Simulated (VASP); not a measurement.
**Bi2Se3 (Paraguanajuatite) with PBEsol: from relaxation to properties**

Aim: relax Bi2Se3 (Paraguanajuatite) with PBEsol, compute its properties on that cell and hold them against experiment. The steps: full relaxation (PBEsol), single point with fields (PBEsol), band structure (PBEsol), density of states (PBEsol), vibrations at Γ (PBEsol), optical spectrum (PBEsol), electric field gradients (PBEsol), core levels (PBEsol), band structure (PBEsol + SOC), bands along the symmetry lines (HSE06), bands along the symmetry lines (TB-mBJ) and band structure (PBEsol) with a changed input. The start is a cell from a database of measured crystal structures.

Program: VASP 6.6.1. Level of theory: PBEsol; plane waves and PAW (Bi_d, Se), in the first sound run; inputs show where later runs differ. Results are calculated unless marked as measured.

Experimental background.

For Bi2Se3, rhombohedral layered (Bridgman-Stockbarger single crystal, ground for diffraction), “Electronic Structure and Transport Properties of Bi2Te3 and Bi2Se3 Single Crystals” (2023, pmc:10609277) gives, by X-ray diffraction: lattice constant a (a, hexagonal setting) 4.134 Å; lattice constant c (c, hexagonal setting) 28.68 Å.

“Pressure-induced phase transition in Bi2Se3 at 3 GPa: electronic topological transition or not?” (2016, arxiv:1602.05854) quotes from earlier work for Bi2Se3, rhombohedral alpha (bulk crystal): band gap (bulk band gap, quoted from earlier experiment) about 0.35 eV [literature value quoted in passing; method, temperature and doping not given].

For Bi2Se3, rhombohedral tetradymite (melt-grown single crystal), “Structural and magneto-transport studies of iron intercalated Bi2Se3 single crystals” (2020, arxiv:2002.03609) gives, by Raman, 532 nm: Raman mode (Eg(1)) 37.2 cm⁻¹ [given only in the text, whose A1g(1) value (66.6) disagrees with the paper's table (72.03)]; Raman mode (A1g(1)) 72.03 cm⁻¹ [the paper's text gives 66.6 cm-1 for this same mode, inconsistent with the table]; Raman mode (Eg(2)) 131.75 cm⁻¹; Raman mode (A1g(2)) 174.5 cm⁻¹.

“Surface vibrational modes of the topological insulator Bi2Se3 observed by Raman spectroscopy” (2016, arxiv:1611.05926) quotes from earlier work for Bi2Se3, rhombohedral tetradymite (literature value): infrared mode (Eu(1) bulk phonon) 61 cm⁻¹ [literature value quoted from Ref. 37; measurement temperature not given here]; infrared mode (Eu(2) bulk phonon) 133 cm⁻¹ [literature value quoted from Ref. 37; measurement temperature not given here].

**1. The starting structure**

Before any relaxation, the start is as follows. It takes space group R-3m (No. 166, trigonal). The conventional cell has a = 4.143 Å, b = 4.143 Å, c = 28.636 Å, α = 90.00°, β = 90.00°, γ = 120.00°. Nearest to Bi lie 6 Se at 2.85 to 3.07 Å. Nearest to Se lie 6 Bi at 3.07 Å. Se has 3 Bi at 2.85 Å nearest. Farther neighbours and most contacts between anions are not listed.

**2. Full relaxation (PBEsol)**

The start need not lie at this functional's minimum. ISIF = 3 frees volume, shape and positions, and EDIFFG sets the threshold on forces and stress at which the search stops. PBEsol restores the gradient expansion of exchange and is tuned for the cells of solids.

The input, INCAR:

```
SYSTEM = Bi2Se3
PREC = Accurate
ENCUT = 400
EDIFF = 1E-06
NELM = 100
ISMEAR = 0
SIGMA = 0.05
LREAL = .FALSE.
ALGO = Normal
GGA = PS
NBANDS = 30
LORBIT = 11
LWAVE = .FALSE.
LCHARG = .FALSE.
KPAR = 4
IBRION = 2
NSW = 60
ISIF = 3
EDIFFG = -0.01
```

The input, POSCAR:

```
Bi2Se3
1.0
    2.0715000000      1.1959810826      9.5453333333
   -2.0715000000      1.1959810826      9.5453333333
    0.0000000000     -2.3919621653      9.5453333333
Bi Se
2 3
Direct
    0.4008000000      0.4008000000      0.4008000000
    0.5992000000      0.5992000000      0.5992000000
    0.0000000000      0.0000000000      0.0000000000
    0.2117000000      0.2117000000      0.2117000000
    0.7883000000      0.7883000000      0.7883000000
```

The input, KPOINTS:

```
Automatic mesh
0
Gamma
6 6 6
0 0 0
```

The projector-augmented-wave data sets are Bi_d and Se (PBE family, release 64).

Command:

```console
mpirun -np 4 vasp_std
```

Log:

```text
[banner, memory and clock lines left out]
running    4 mpi-ranks, on    1 nodes
 distrk:  each k-point on    1 cores,    4 groups
 distr:  one band on    1 cores,    1 groups

 POSCAR found type information on POSCAR BiSe
 POSCAR found :  2 types and       5 ions
|                                                                             |
|               ----> ADVICE to this user running VASP <----                  |
|                                                                             |
|     You enforced a specific xc type in the INCAR file but a different       |
|     [... a line on the potential file left out ...]
|     I HOPE YOU KNOW WHAT YOU ARE DOING!                                     |
|                                                                             |

 LDA part: xc-table for (Slater+PW92), standard interpolation
 POSCAR, INCAR and KPOINTS ok, starting setup
 FFT: planning ... GRIDC
 FFT: planning ... GRID_SOFT
 FFT: planning ... GRID
 WAVECAR not read
 entering main loop
       N       E                     dE             d eps       ncg     rms          rms(c)
DAV:   1     0.423974404950E+03    0.42397E+03   -0.20080E+04  1920   0.138E+03
DAV:   2     0.263223653595E+02   -0.39765E+03   -0.38398E+03  2062   0.382E+02
DAV:   3    -0.208521715104E+02   -0.47175E+02   -0.45321E+02  2530   0.145E+02
DAV:   4    -0.227163194665E+02   -0.18641E+01   -0.18516E+01  2252   0.307E+01
DAV:   5    -0.227816370596E+02   -0.65318E-01   -0.65288E-01  2604   0.561E+00    0.506E+00
DAV:   6    -0.220500260070E+02    0.73161E+00   -0.11918E+00  2488   0.763E+00    0.318E+00
DAV:   7    -0.220452547296E+02    0.47713E-02   -0.32909E-01  2168   0.252E+00    0.159E+00
DAV:   8    -0.220466054886E+02   -0.13508E-02   -0.43737E-02  2524   0.113E+00    0.506E-01
DAV:   9    -0.220460320106E+02    0.57348E-03   -0.23115E-03  2424   0.447E-01    0.116E-01
DAV:  10    -0.220461056975E+02   -0.73687E-04   -0.12464E-03  2168   0.182E-01    0.479E-02
DAV:  11    -0.220461310652E+02   -0.25368E-04   -0.14792E-04  2332   0.726E-02    0.291E-02
DAV:  12    -0.220461428572E+02   -0.11792E-04   -0.31153E-05  2128   0.284E-02    0.768E-03
DAV:  13    -0.220461432148E+02   -0.35760E-06   -0.38882E-06  1840   0.180E-02
   1 F= -.22046143E+02 E0= -.22046125E+02  d E =-.220461E+02
 curvature:   0.00 expect dE= 0.000E+00 dE for cont linesearch  0.000E+00
 trial: gam= 0.00000 g(F)=  0.443E-02 g(S)=  0.249E-02 ort = 0.000E+00 (trialstep = 0.100E+01)
 search vector abs. value=  0.692E-02
 bond charge predicted
       N       E                     dE             d eps       ncg     rms          rms(c)
DAV:   1    -0.220786494794E+02   -0.32507E-01   -0.20516E+00  2940   0.112E+01    0.931E-01
DAV:   2    -0.220553279902E+02    0.23321E-01   -0.64265E-02  2426   0.264E+00    0.384E-01
DAV:   3    -0.220504696073E+02    0.48584E-02   -0.24576E-02  2660   0.163E+00    0.803E-02
DAV:   4    -0.220505376028E+02   -0.67996E-04   -0.72777E-04  2164   0.193E-01    0.509E-02
DAV:   5    -0.220505734573E+02   -0.35854E-04   -0.94506E-05  2352   0.601E-02    0.161E-02
DAV:   6    -0.220505782000E+02   -0.47427E-05   -0.26199E-05  2568   0.470E-02    0.561E-03
DAV:   7    -0.220505780056E+02    0.19443E-06   -0.20147E-06  1404   0.114E-02
   2 F= -.22050578E+02 E0= -.22050549E+02  d E =-.443479E-02
[...]
3 F= -.22050932E+02 E0= -.22050897E+02  d E =-.478840E-02
[...]
4 F= -.22051339E+02 E0= -.22051300E+02  d E =-.407351E-03
 trial-energy change:   -0.000407  1 .order   -0.000406   -0.001980    0.001168
 step:   0.6763(harm=  0.6763)  dis= 0.00345  next Energy=   -22.051554 (dE=-0.623E-03)
 bond charge predicted
       N       E                     dE             d eps       ncg     rms          rms(c)
DAV:   1    -0.220521646771E+02   -0.82564E-03   -0.84597E-02  2904   0.205E+00    0.150E-01
DAV:   2    -0.220516634376E+02    0.50124E-03   -0.23402E-03  2404   0.466E-01    0.634E-02
DAV:   3    -0.220515492956E+02    0.11414E-03   -0.55090E-04  2548   0.245E-01    0.106E-02
DAV:   4    -0.220515523255E+02   -0.30299E-05   -0.26659E-05  2478   0.348E-02    0.692E-03
DAV:   5    -0.220515537499E+02   -0.14244E-05   -0.88840E-07  1224   0.832E-03    0.325E-03
DAV:   6    -0.220515548118E+02   -0.10619E-05   -0.92575E-07  1098   0.638E-03    0.854E-04
DAV:   7    -0.220515548179E+02   -0.61509E-08   -0.19131E-07  1044   0.460E-03
   5 F= -.22051555E+02 E0= -.22051518E+02  d E =-.623206E-03
 curvature:  -0.43 expect dE=-0.719E-05 dE for cont linesearch -0.564E-09
 trial: gam= 0.00511 g(F)=  0.131E-04 g(S)=  0.361E-05 ort = 0.175E-05 (trialstep = 0.996E+00)
 search vector abs. value=  0.168E-04
 reached required accuracy - stopping structural energy minimisation
```

Elapsed: 2.9 min, on 4 MPI ranks of Intel Xeon 6975P-C (Granite Rapids), shared host; peak memory 2.6 GiB; 11 min of CPU time.

The logs omit lines about the potential files and the build; timing stands in the text.

OUTCAR, selected parts (step 2):

```text
ion  position               nearest neighbor table
   1  0.401  0.401  0.401-   5 2.85   5 2.85   5 2.85   3 3.07   3 3.07   3 3.07
   2  0.599  0.599  0.599-   4 2.85   4 2.85   4 2.85   3 3.07   3 3.07   3 3.07
   3  0.000  0.000  0.000-   2 3.07   2 3.07   1 3.07   1 3.07   2 3.07   1 3.07
   4  0.212  0.212  0.212-   2 2.85   2 2.85   2 2.85
   5  0.788  0.788  0.788-   1 2.85   1 2.85   1 2.85

  LATTYP: Found a trigonal (rhomboedric) cell.
 ALAT       =     9.8404710987
 COS(alpha) =     0.9113725833

 Subroutine GETGRP returns: Found 12 space group operations
 (whereof 12 operations were pure point group operations)

The static configuration has the point symmetry D_3d.

 Found     32 irreducible k-points:

   k-points           NKPTS =     32   k-points in BZ     NKDIM =     32   number of bands    NBANDS=     30

   dimension x,y,z NGX =    64 NGY =   64 NGZ =   64
   dimension x,y,z NGXF=   128 NGYF=  128 NGZF=  128

   ENCUT  =  400.0 eV  29.40 Ry    5.42 a.u.  16.05 16.05 16.05*2*pi/ulx,y,z

   NELECT =      48.0000    total number of electrons

 k-points in reciprocal lattice and weights: Automatic mesh
   0.00000000  0.00000000  0.00000000       0.005
   0.16666667  0.00000000 -0.00000000       0.028
   0.33333333 -0.00000000 -0.00000000       0.028
   0.50000000  0.00000000 -0.00000000       0.014
   0.16666667  0.16666667 -0.00000000       0.028
   0.33333333  0.16666667 -0.00000000       0.056
   0.50000000  0.16666667 -0.00000000       0.056
  -0.33333333  0.16666667  0.00000000       0.056
  -0.16666667  0.16666667  0.00000000       0.028
[...]
-0.33333333  0.50000000  0.33333333       0.028
   0.50000000  0.50000000  0.50000000       0.005

 average (electrostatic) potential at core
       1-106.0064       2-106.0064       3 -52.9404       4 -53.0304       5 -53.0304

 E-fermi :   5.0143

 k-point     1 :       0.0000    0.0000    0.0000
  band No.  band energies     occupation
    ...
     20       3.1010      2.00000
     21       3.1010      2.00000
     22       3.7224      2.00000
     23       3.7224      2.00000
     24       4.9583      1.88721
     25       5.0704      0.11279
     26       6.2711      0.00000
     27       6.2711      0.00000
     28       7.0404      0.00000
     29       7.6557      0.00000
    ...

 k-point     2 :       0.1667    0.0000   -0.0000
  band No.  band energies     occupation
    ...
     20       3.0089      2.00000
     21       3.5969      2.00000
     22       3.6110      2.00000
     23       3.8198      2.00000
     24       4.2522      2.00000
     25       6.2780      0.00000
     26       6.6642      0.00000
     27       6.9702      0.00000
     28       7.1162      0.00000
     29       7.6789      0.00000
    ...

 k-point     3 :       0.3333   -0.0000   -0.0000
  band No.  band energies     occupation
    ...
     20       2.2285      2.00000
     21       2.4578      2.00000
     22       3.4347      2.00000
     23       3.6959      2.00000
     24       4.3646      2.00000
     25       5.9081      0.00000
     26       6.9342      0.00000
     27       7.2411      0.00000
     28       7.9780      0.00000
     29       8.6188      0.00000
    ...

  Total        0.0042853      0.0042853     -0.0183737      0.0000000      0.0000000      0.0000000
  in kB        0.0488448      0.0488448     -0.2094287      0.0000000      0.0000000      0.0000000
  external PRESSURE =      -0.0372463 kB  Pullay stress =       0.0000000 kB

  energy-cutoff  :      400.00
  volume of cell :      140.56
      direct lattice vectors                 reciprocal lattice vectors
     2.064629984  1.192014677  9.519089591     0.242174144  0.139819307  0.035017354
    -2.064629984  1.192014677  9.519089591    -0.242174144  0.139819307  0.035017354
     0.000000000 -2.384029354  9.519089591     0.000000000 -0.279638615  0.035017354

 POSITION                                       TOTAL-FORCE (eV/Angst)
 -----------------------------------------------------------------------------------
      0.00000     -0.00000     11.42963         0.000000     -0.000000      0.007023
      0.00000     -0.00000     17.12764         0.000000      0.000000     -0.007023
      0.00000      0.00000      0.00000         0.000000     -0.000000     -0.000000
      0.00000     -0.00000      6.03604         0.000000      0.000000     -0.009307
      0.00000     -0.00000     22.52123         0.000000     -0.000000      0.009307
 -----------------------------------------------------------------------------------
    total drift:                                0.000000      0.000000     -0.000000

  FREE ENERGIE OF THE ION-ELECTRON SYSTEM (eV)
  ---------------------------------------------------
  free  energy   TOTEN  =       -22.0515548179 eV

  energy  without entropy=      -22.0514805316  energy(sigma->0) =      -22.05151767

 reached required accuracy - stopping structural energy minimisation

 total charge
# of ion       s       p       d       tot
------------------------------------------
    1        1.610   1.074   9.963  12.648
    2        1.610   1.074   9.963  12.648
    3        1.475   2.310   0.023   3.808
    4        1.494   2.248   0.023   3.765
    5        1.494   2.248   0.023   3.765
--------------------------------------------------
tot          7.682   8.955  19.996  36.633

[... 3 further parts left out ...]
```

CONTCAR:

```
Bi2Se3
   1.00000000000000
     2.0646299842794864    1.1920146771745570    9.5190895911740814
    -2.0646299842794864    1.1920146771745570    9.5190895911740814
     0.0000000000000000   -2.3840293544485065    9.5190895911740476
  Bi              Se
     2     3
Direct
     0.4002354386393455    0.4002354386393455    0.4002354386393455
     0.5997645613606545    0.5997645613606545    0.5997645613606545
     0.0000000000000000    0.0000000000000000    0.0000000000000000
     0.2113660862864532    0.2113660862864532    0.2113660862864532
     0.7886339137135469    0.7886339137135469    0.7886339137135469
```

The gap is read on the k-mesh alone, so it is an upper bound where the band edges lie off the mesh, and a coarse mesh can show a gap where there is none. The bonds form layers, held to each other by dispersion, which PBEsol lacks, so the spacing between them is unreliable. The PAW data sets were made with PBE, which is usual practice but a small mismatch for other functionals. The run keeps the 12 symmetry operations of its start, so it cannot find a distortion of lower symmetry.

Step by step:

| step | energy less that of the first step (eV) | largest force (eV/Å) | pressure (GPa) | volume (Å³) |
| --- | --- | --- | --- | --- |
| 1 | 0.0000 | 0.1911 | -0.33 | 141.89 |
| 2 | -0.0044 | 0.0917 | 0.07 | 140.69 |
| 3 | -0.0048 | 0.0686 | 0.22 | 140.24 |
| 4 | -0.0052 | 0.0438 | -0.14 | 140.75 |
| 5 | -0.0054 | 0.0093 | 0.00 | 140.56 |

| conventional cell, symmetrised | before | after | change |
| --- | --- | --- | --- |
| a (Å) | 4.143 | 4.129 | -0.3 % |
| b (Å) | 4.143 | 4.129 | -0.3 % |
| c (Å) | 28.636 | 28.557 | -0.3 % |
| volume (Å³/atom) | 28.38 | 28.11 | -0.9 % |

The atoms that moved most (Å, as changes of fractional coordinates times the final cell):

| atom | dx | dy | dz | length |
| --- | --- | --- | --- | --- |
| Bi2 | 0.000 | 0.000 | 0.016 | 0.016 |
| Bi1 | 0.000 | 0.000 | -0.016 | 0.016 |
| Se5 | 0.000 | 0.000 | 0.010 | 0.010 |
| Se4 | 0.000 | 0.000 | -0.010 | 0.010 |

Final coordinates:

```xyz
5
Lattice="2.0646 1.1920 9.5191 -2.0646 1.1920 9.5191 0.0000 -2.3840 9.5191" Properties=species:S:1:pos:R:3 pbc="T T T"
Bi    0.0000    0.0000   11.4296
Bi    0.0000    0.0000   17.1276
Se    0.0000    0.0000    0.0000
Se    0.0000    0.0000    6.0360
Se    0.0000    0.0000   22.5212
```

Numbers from this step:

```yaml
electrons: 48
bands: 30
irreducible_k_points: 32
symmetry_operations: 12
free_energy_toten: -22.05 eV
fermi_energy: 5.014 eV
pressure: -0.003725 GPa
metallic_judged_on_the_points_sampled: no
valence_top_at_k: 0, 0, 0
conduction_bottom_at_k: 0, 0, 0
least_direct_gap_at_k: 0, 0, 0
scf_cycles_over_all_ionic_steps: 41
gap_on_the_k_mesh: 0.1121 eV
least_direct_gap_on_the_k_mesh: 0.1121 eV
```

It ends with a largest force of 0.009 eV/Å and a pressure of 0.00 GPa. The volume lies -0.9 % from that of the database's start, part of which can be the thermal and zero-point expansion of its experiment.

(Part 1 of 8 ends here.)

[Lines on the potential files, build, host, timing and source positions are cut from VASP's logs without a mark.]

[Logs are printed without paths, hosts, clocks, repeated set-up lines and the standing remarks that a program may print on its own settings, such as how far it seeks lower states.]

[Hosts, paths, dates, database ids (printed as entryN), source tags and the programs' standing remarks are cut or masked in the printed files.]

[A measured line is paired with the nearest computed mode of its activity, which favours agreement.]

[In band tables of VASP the shares of atoms and orbitals are scaled to a sum of 1 inside the atoms' spheres.]
